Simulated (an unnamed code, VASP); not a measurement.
# CO2 in two plane-wave programs

One calculation is typed for both programs; each brings its own data sets. How far apart do they land? The cell is taken from a series of runs on this material, whose earlier steps may have relaxed, scaled, displaced or heated it; both programs get it as it stands.

Program: the unnamed code. Level of theory: plane waves, with VASP 6.6.1 beside it; G0W0 gap at PBE0 form with 35 % exact exchange. Results are calculated unless marked as measured.

## (1) The starting structure

Symmetry: Pa-3, No. 205, cubic system. The conventional cell has a = 5.497 Å, b = 5.497 Å, c = 5.497 Å, α = 90.00°, β = 90.00°, γ = 90.00°. Nearest to C lie 2 O at 1.17 Å. O has 1 C at 1.17 Å nearest. Farther neighbours and most contacts between anions are not listed.

## (2) the unnamed code: G0W0 gap, PBE0 form with 35 % exact exchange

The unnamed code runs on its PAW soft_1 files.

Quasiparticle shifts depend on high empty states and on the cores, so they are the hardest test of two PAW sets.

File input.yaml:

```yaml
crystal:
  lattice:
    - [5.49707328, 0.0, 0.0]
    - [0.0, 5.49707328, 0.0]
    - [0.0, 0.0, 5.49707328]
  atoms:
    - { symbol: C, position: [0.0, 0.0, 0.0] }
    - { symbol: C, position: [0.5, 0.0, 0.5] }
    - { symbol: C, position: [0.5, 0.5, 0.0] }
    - { symbol: C, position: [0.0, 0.5, 0.5] }
    - { symbol: O, position: [0.12253698, 0.12253698, 0.12253698] }
    - { symbol: O, position: [0.37746302, 0.87746302, 0.62253698] }
    - { symbol: O, position: [0.62253698, 0.37746302, 0.87746302] }
    - { symbol: O, position: [0.87746302, 0.62253698, 0.37746302] }
    - { symbol: O, position: [0.87746302, 0.87746302, 0.87746302] }
    - { symbol: O, position: [0.62253698, 0.12253698, 0.37746302] }
    - { symbol: O, position: [0.37746302, 0.62253698, 0.12253698] }
    - { symbol: O, position: [0.12253698, 0.37746302, 0.62253698] }
kpoints:
  mp_grid: { grid: [2, 2, 2] }
hamiltonian:
  xc: { exchange: pbe, correlation: pbe, exx: { coeff: 0.35 } }
  pseudopotentials: { kind: paw, paw: { folder: soft_1 } }
scf:
  occupations: { method: fixed }
gw:
  n_empty_bands: 692
  ecut_chi: 150.0
  qp_bands: [v4, c4]
  qp_kpoints: band_edges
  screening: { model: contour_deformation }
```

Command:

```sh
$ dft run input.yaml --threads 2 --pin off --max-ram 73728MiB --backend cuda --events-out ev --progress --plain --runs-dir out --devices 1 --max-vram 13GiB
```

Numbers of over 12 decimals in the logs are rounded to 6 here.

Output:

```text
GPUs: using 1 of 1 available (devices: 1).
Engine: dft, x86_64-unknown-linux-gnu
Pseudopotentials: kind: paw
Pseudopotential: C, paw, valence charge 4, recommended cutoff 420 eV (normal), soft_1/C.paw
Pseudopotential: O, paw, valence charge 6, recommended cutoff 420 eV (normal), soft_1/O.paw
Functional definition: unnamed
  parameter a_1 = 0.35
  exchange = (1 - a_1)*pbe_x + a_1*exact_x
  correlation = pbe_c
davidson cushion auto → on  (no smearing: the cushion is to keep the highest requested band from converging to the state above it; pin scf.eigensolver.cushion to override)
device memory: the entry about to start is reckoned to put 1.7 GiB on a device that reports 37.7 GiB free (of which the cap on the GPU budget leaves the run 13.0 GiB)
GPU FFT provider: cuFFT
GPU libraries: cuBLAS 13.8.2, cuFFT 12.4.0, cuSOLVER 12.3.4
Crystal: 12 atoms, lattice volume = 166.110 Å³
Basis set: ecut = 420 eV, 3239 PW (Γ)
Bands: 44, of which v1, the nominal top of the filled ones, is band 32 counted from 1 (31 counted from 0)
Symmetry: 24 space group operations
Space group: Pa-3 (ITA 205), of the structure as read, at distance tolerance 5.5e-5 Å
k-points: 4 of 8
Non-local potential: C, projectors of the file, l = 0: 2, l = 1: 2, l = 2: 1
Non-local potential: O, projectors of the file, l = 0: 2, l = 1: 2, l = 2: 1
PAW form: soft (Blöchl's): semilocal exchange-correlation on the pseudo side does not see the compensation charge
PAW frozen core: C, regenerated for the run's functional, and the local potential with it (the file was generated under x = pbe(κ = 0.804, μ = 0.219515), c = pbe(β = 0.066725))
PAW frozen core: O, regenerated for the run's functional, and the local potential with it (the file was generated under x = pbe(κ = 0.804, μ = 0.219515), c = pbe(β = 0.066725))
PAW one-centre angular grid: C, 110 points (default); XC on 64 Gauss nodes
PAW one-centre angular grid: O, 110 points (default); XC on 64 Gauss nodes
Initial density: superposition of atomic densities (chi_scale 0.1, normalization cell, long waves kept (reshape's long-wave potential 0.02 eV rms))
Initial wavefunctions: pseudopotential atomic-orbital guess
GPU buffer pool allocated for 64000 grid points (all kernels)
GPU transforms: local potential and band sums: pruned to the plane-wave sphere, on 40×40×40
Functional: x = pbe(κ = 0.804, μ = 0.219515), c = pbe(β = 0.066725), warm-up for x = 0.65 pbe(κ = 0.804, μ = 0.219515) + 0.35 exact, c = pbe(β = 0.066725)
SCF iter   1: F=—  HF=-5542.945517 eV  |F-HF|=—  |Δ(HF+E_count)|=         —  Δρ=9.97e-2  dr2=1.20e1  ethr=1.00e-1  ⟨swp⟩=4.0  Hψ=596  notcnv=0
preconditioner: auto → none  [insulator: Δε(μ)=7.888 eV  Ē_g=16.630 eV  n_scr=32 (ndim 8)  ℏωp=23.0 eV  f_vac=0.064]
SCF iter   2: F=—  HF=-5539.971294 eV  |F-HF|=—  |Δ(HF+E_count)|=    2.97e0  Δρ=4.99e-2  dr2=2.04e0  ethr=1.87e-2  ⟨swp⟩=3.2  Hψ=492  notcnv=0
SCF iter   3: F=—  HF=-5539.567286 eV  |F-HF|=—  |Δ(HF+E_count)|=   4.04e-1  Δρ=1.99e-2  dr2=3.90e-1  ethr=3.19e-3  ⟨swp⟩=3.0  Hψ=430  notcnv=0
SCF iter   4: F=—  HF=-5539.540772 eV  |F-HF|=—  |Δ(HF+E_count)|=   2.65e-2  Δρ=8.83e-3  dr2=7.23e-2  ethr=6.09e-4  ⟨swp⟩=2.0  Hψ=388  notcnv=0
iter 5 solved again at ethr=6.36e-6 eV; its pass at ethr=1.13e-4 eV (dr2=4.07e-3 eV) is discarded
SCF iter   5: F=-5539.533675 eV  HF=-5539.535642 eV  |F-HF|=1.97e-3  |Δ(HF+E_count)|=   5.13e-3  Δρ=1.81e-3  dr2=3.95e-3  ethr=6.36e-6  ⟨swp⟩=3.5  Hψ=819  notcnv=0
SCF 1 stopped early in 5 iterations: F = -5539.533675 eV  dr2 = 3.95e-3
  greatest PAW one-centre occupation: 0.882 electrons in one spin orbital (limit 2), on the O atom at site 11 (counted from 0), in its partial waves of l = 0
device memory: the entry about to start is reckoned to put 2.4 GiB on a device that reports 37.5 GiB free (of which the cap on the GPU budget leaves the run 13.0 GiB)
GPU FFT provider: cuFFT
GPU libraries: cuBLAS 13.8.2, cuFFT 12.4.0, cuSOLVER 12.3.4
Initial density: handed on by an earlier stage of this run
Initial wavefunctions: those handed on with the density
GPU buffer pool allocated for 64000 grid points (all kernels)
GPU transforms: local potential and band sums: pruned to the plane-wave sphere, on 40×40×40
Functional: x = 0.65 pbe(κ = 0.804, μ = 0.219515) + 0.35 exact, c = pbe(β = 0.066725)
Exchange kernel: α = 0.3500, full range, Wigner–Seitz truncation, v(0) = 4142.5324 eV·Å³, q-mesh 2×2×2, nearest image of the exchange supercell L = 10.99 Å, pair-density grid 30×30×30, without the augmentation charges, whose exchange is taken in its separable form by FFT convolution over the k-point mesh (sized by the pseudopotential files, 40×40×40 at the most), smooth part of the exact exchange by density-matrix convolution in up to 845.6 MiB of GPU memory as planned if the GPU has room (build and FFT work areas not counted)
Frozen-core exchange: fock
[...]
SCF iter   6: F=-5537.408469 eV  HF=-5537.408469 eV  |F-HF|=6.28e-7  |Δ(HF+E_count)|=   4.31e-5  Δρ=3.40e-5  dr2=2.25e-5  ethr=6.58e-8  ⟨swp⟩=3.0  Hψ=548  notcnv=0
SCF 2 stopped early in 6 iterations: F = -5537.408469 eV  dr2 = 2.25e-5
  greatest PAW one-centre occupation: 0.886 electrons in one spin orbital (limit 2), on the O atom at site 8 (counted from 0), in its partial waves of l = 0
hybrid outer 1: dexx = +9.961e-2 eV, tail = 3.34e-4 eV
[...]
SCF 3 converged in 4 iterations: F = -5537.409848 eV  dr2 = 6.57e-8
  greatest PAW one-centre occupation: 0.886 electrons in one spin orbital (limit 2), on the O atom at site 9 (counted from 0), in its partial waves of l = 0
hybrid outer 2: dexx = +1.009e-5 eV, tail = 4.07e-7 eV, Δε = 1.83e-3 eV (about 7.36e-5 eV left of the loop's levels)
device memory: the entry about to start is reckoned to put 4.0 GiB on a device that reports 48.5 GiB free (of which the cap on the GPU budget leaves the run 13.0 GiB)
NSCF: frozen V_eff on 4 k-points
Exchange-term sweep: 0 of 4 (spin, k) points
Exchange-term sweep: 1 of 4 (spin, k) points
Exchange-term sweep: 2 of 4 (spin, k) points
Exchange-term sweep: 3 of 4 (spin, k) points
Exchange-term sweep: 4 of 4 (spin, k) points
G₀W₀ screening: q 1/4
[... further progress lines ...]
hybrid SCF converged: 2 outer / 10 inner (+5 warm-up), last move |dexx| = 1.01e-5 eV, tail = 4.07e-7 eV
Stability not checked: this state was not tested for a lower state beside it, because the functional holds exact exchange (a hybrid, or Hartree-Fock), whose exchange loop this test does not read (fock_operator; see scf.lower_state_search)
Free energy (F): -5537.409851 eV
Frozen-core exchange: fock
Harris-Foulkes:  -5537.409851 eV  (|F-HF|=1.55e-8)
Internal energy: -5537.409851 eV  (E = F + TS)
E sigma→0 (E₀):  -5537.409851 eV
Fermi energy:    -3.972836 eV
--- Per-component energies (eV) ---
  E_band       = -775.987284
  E_kinetic    = 1687.212529
  E_local      = -4585.956502  (includes V_loc(G=0)·N_el)
  E_nonlocal   = 504.838647
  E_hartree    = 1572.884641
  E_xc         = -507.223048
  E_vxc        = -639.709087  (∫ρ·V_xc dr)
  E_exx        = -300.848072  (= α·E_x^exact, valence–valence)
  E_paw        = -1638.269710  (= ΣΔE_a)
  E_vpaw       = -286.454625  (= ΣTr[D̂ρ^β])
  E_aug_tail   = 0.006079  (compensation charges beyond the density's cutoff)
  E_ewald      = -2269.675893
  E_core_change = -0.378521  (= ΣΔE_core)
  E_smearing   = -0.000000  (= −TS)
  E_closure    = -0.000000  (closes the sum)
  Σ components = -5537.409851   (vs F -5537.409851, Δ=0.00e0)
--- Band table (eV) ---
  k-point 0: bands = [... 28 lower, -4.2222, -4.2222, -3.9728, -3.9728, 6.4673, 7.9335, 7.9335, 7.9335, ... 4 higher]
  k-point 1: bands = [... 28 lower, -4.3519, -4.3519, -4.0649, -4.0649, 7.8425, 7.8425, 8.0691, 8.0691, ... 4 higher]
  k-point 2: bands = [... 28 lower, -4.3183, -4.3183, -4.3183, -4.3183, 7.8281, 7.8281, 7.8281, 7.8281, ... 4 higher]
  k-point 3: bands = [... 28 lower, -4.3688, -4.3688, -4.3688, -4.3688, 7.8464, 7.8464, 7.8464, 7.8464, ... 4 higher]
  guard bands above this table: 4 of the run's 44 bands. The solve was not asked for them (output.publish_guard_bands: true or output.eigenvalues: true publishes all)
--- G₀W₀: contour deformation, 5 samples at zero and on the imaginary axis and 0 off it, 8 q-points, 692 empty bands' worth ---
  eigenvalues of the whole cell's RPA ε∞ on this k-mesh (on a slab, of 1 + 4πα/V) = 1.7343, 1.7343, 1.7343; static W/v taken at q = 0 is 0.576590
  bands read: the sum over 724 bands ends inside a degenerate multiplet in 1 slot, whose members it reads at an even weight; the widest, k=0: bands 724 to 726 (counted from 1) at 1/3 each
  gw.qp_kpoints: band_edges: 4 of 4 stored k-points solved, in 1 pass; an edge of the gap read off the rows below is read off those points alone
    ik  band        ε_KS         Σx   Σc(E_QP)       V_xc       Z   E_QP_lin       E_QP  E_QP is
     0    29     -4.2222   -25.9060     2.5268   -22.6992  0.8602    -4.9040    -4.9022  root
     0    30     -4.2222   -25.9060     2.5268   -22.6992  0.8602    -4.9040    -4.9022  root
     0    31     -3.9728   -26.2308     2.5139   -23.0704  0.8599    -4.6209    -4.6193  root
     0    32     -3.9728   -26.2308     2.5139   -23.0704  0.8599    -4.6209    -4.6193  root
     0    33      6.4673    -5.8848    -2.8486    -9.3317  0.9096     7.0667     7.0657  root
     0    34      7.9335   -10.2710    -2.8946   -14.8071  0.8819     9.5830     9.5750  root
     0    35      7.9335   -10.2710    -2.8946   -14.8071  0.8819     9.5830     9.5750  root
     0    36      7.9335   -10.2710    -2.8946   -14.8071  0.8819     9.5830     9.5750  root
     1    29     -4.3519   -25.7720     2.5395   -22.5375  0.8602    -5.0488    -5.0469  root
     1    30     -4.3519   -25.7720     2.5395   -22.5375  0.8602    -5.0488    -5.0469  root
     1    31     -4.0649   -26.1364     2.5213   -22.9586  0.8599    -4.7231    -4.7214  root
     1    32     -4.0649   -26.1364     2.5213   -22.9586  0.8599    -4.7231    -4.7214  root
     1    33      7.8425    -9.5402    -2.9383   -14.0061  0.8855     9.3770     9.3701  root
     1    34      7.8425    -9.5402    -2.9383   -14.0061  0.8855     9.3770     9.3701  root
     1    35      8.0691    -7.5375    -3.0428   -11.6726  0.8957     9.1650     9.1615  root
     1    36      8.0691    -7.5375    -3.0428   -11.6726  0.8957     9.1650     9.1615  root
     2    29     -4.3183   -25.8134     2.5392   -22.5848  0.8601    -5.0096    -5.0077  root
     2    30     -4.3183   -25.8134     2.5392   -22.5848  0.8601    -5.0096    -5.0077  root
     2    31     -4.3183   -25.8134     2.5392   -22.5848  0.8601    -5.0096    -5.0077  root
     2    32     -4.3183   -25.8134     2.5392   -22.5848  0.8601    -5.0096    -5.0077  root
     2    33      7.8281    -9.3315    -2.9323   -13.7429  0.8868     9.3136     9.3071  root
     2    34      7.8281    -9.3315    -2.9323   -13.7429  0.8868     9.3136     9.3071  root
     2    35      7.8281    -9.3315    -2.9323   -13.7429  0.8868     9.3136     9.3071  root
     2    36      7.8281    -9.3315    -2.9323   -13.7429  0.8868     9.3136     9.3071  root
     3    29     -4.3688   -25.6660     2.5308   -22.4338  0.8606    -5.0722    -5.0703  root
     3    30     -4.3688   -25.6660     2.5308   -22.4338  0.8606    -5.0722    -5.0703  root
     3    31     -4.3688   -25.6660     2.5308   -22.4338  0.8606    -5.0722    -5.0703  root
     3    32     -4.3688   -25.6660     2.5308   -22.4338  0.8606    -5.0722    -5.0703  root
     3    33      7.8464   -10.1567    -2.8845   -14.6680  0.8826     9.4810     9.4732  root
     3    34      7.8464   -10.1567    -2.8845   -14.6680  0.8826     9.4810     9.4732  root
     3    35      7.8464   -10.1567    -2.8845   -14.6680  0.8826     9.4810     9.4732  root
     3    36      7.8464   -10.1567    -2.8845   -14.6680  0.8826     9.4810     9.4732  root
```

The job ended after 32 s (1 × NVIDIA H100 80GB HBM3 (shared by up to 6 runs) with 2 threads of AMD EPYC 7R13 (Zen 3), shared host; peak memory 1.6 GiB).

The column dr2 measures how far the density is from self-consistency, as an energy; F and HF (Harris–Foulkes) agree once it is small.

## Correction: the share of exact exchange, and the frequency grid

Step 3, named below, is in a later part.

The two programs did not start from the same functional. The comparison was meant to have 35 % exact exchange, as the headings say and as the unnamed code was given, but the INCAR of VASP's run of step 3 has AEXX = 0.25. That is a valid input, so VASP had no reason to object, and the first comparison says nothing about the programs. The ground state, the empty bands and the GW step all have to be run again with the right share.

The frequency grid is coarse too. NOMEGA = 64 has to cover frequencies up to 193 eV, and near 10 eV its points are 0.49 eV apart. Unless CSHIFT is set, fewer frequencies also mean a wider broadening of the response, and a wide broadening shifts the quasiparticle levels.

The rerun takes more frequencies, sets the end of the grid's dense part (OMEGAMAX), and fixes CSHIFT so that grid and broadening can be tested one at a time. After a fresh ground state and empty bands, the GW step runs with these changes:

```diff
-AEXX = 0.25
+AEXX = 0.35
-NBANDS = 724
+NBANDS = 725
-NOMEGA = 64
+NOMEGA = 384
+MAXMEM = 1400
+OMEGAMAX = 30
+CSHIFT = 0.2
```

MAXMEM only caps each rank's memory. NBANDS is rounded up to a multiple of the ranks. Started by `mpirun -np 29 vasp_std`, it gives these band edges in OUTCAR:

```text
 k-point   1 :       0.0000    0.0000    0.0000
  band No.  KS-energies  QP-energies   sigma(KS)   V_xc(KS)     V^pw_x(r,r')   Z            occupation Imag(sigma)
    ...
     32      -5.6115      -6.1891     -22.7064     -22.0381     -25.1264       0.8642       2.0000      -0.0207
     33       4.8473       5.5070      -7.7888      -8.5137      -5.0610       0.9100       0.0000      -0.0272
```

One finer run alone wouldn't show convergence, so it is part of a series:

| run | NOMEGA | OMEGAMAX (eV) | CSHIFT (eV) | spacing near 10 eV (eV) | gap (eV) |
| --- | --- | --- | --- | --- | --- |
| first run | 64 | default | default | 0.49 | 11.388 |
| with AEXX mended | 64 | default | default | 0.51 | 11.690 |
| test | 192 | 30 | 0.4 | 0.30 | 11.696 |
| test | 192 | 30 | 0.2 | 0.30 | 11.700 |
| rerun | 384 | 30 | 0.2 | 0.15 | 11.696 |

Doubling the grid from 192 to 384 points moves the gap by 4 meV. Halving the broadening from 0.4 to 0.2 eV moves it by 4 meV. So the frequency integration is now good to about 0.02 eV. The first run was on 1 × NVIDIA H100 80GB HBM3 (shared with other runs) with 1 MPI rank × 3 threads of AMD EPYC 7R13 (Zen 3), shared host. The new runs used another build of VASP 6.6.1, on 29 MPI ranks of AMD EPYC (Zen 3) in a virtual machine, shared host.

The quasiparticle gap on this mesh is 11.70 eV, not 11.39 eV: the first set-up put it 0.31 eV (3 %) too low. Convergence in the bands, the response cutoff and the k mesh is a separate matter, which this test doesn't settle.

(Part 1 of 2 ends here.)

[Lines on the potential files, build, host, timing and source positions are cut from VASP's logs without a mark.]

[Logs are printed without paths, hosts, clocks, repeated set-up lines and the standing remarks that a program may print on its own settings, such as how far it seeks lower states.]

[Hosts, paths, dates, database ids (printed as entryN), source tags and the programs' standing remarks are cut or masked in the printed files.]
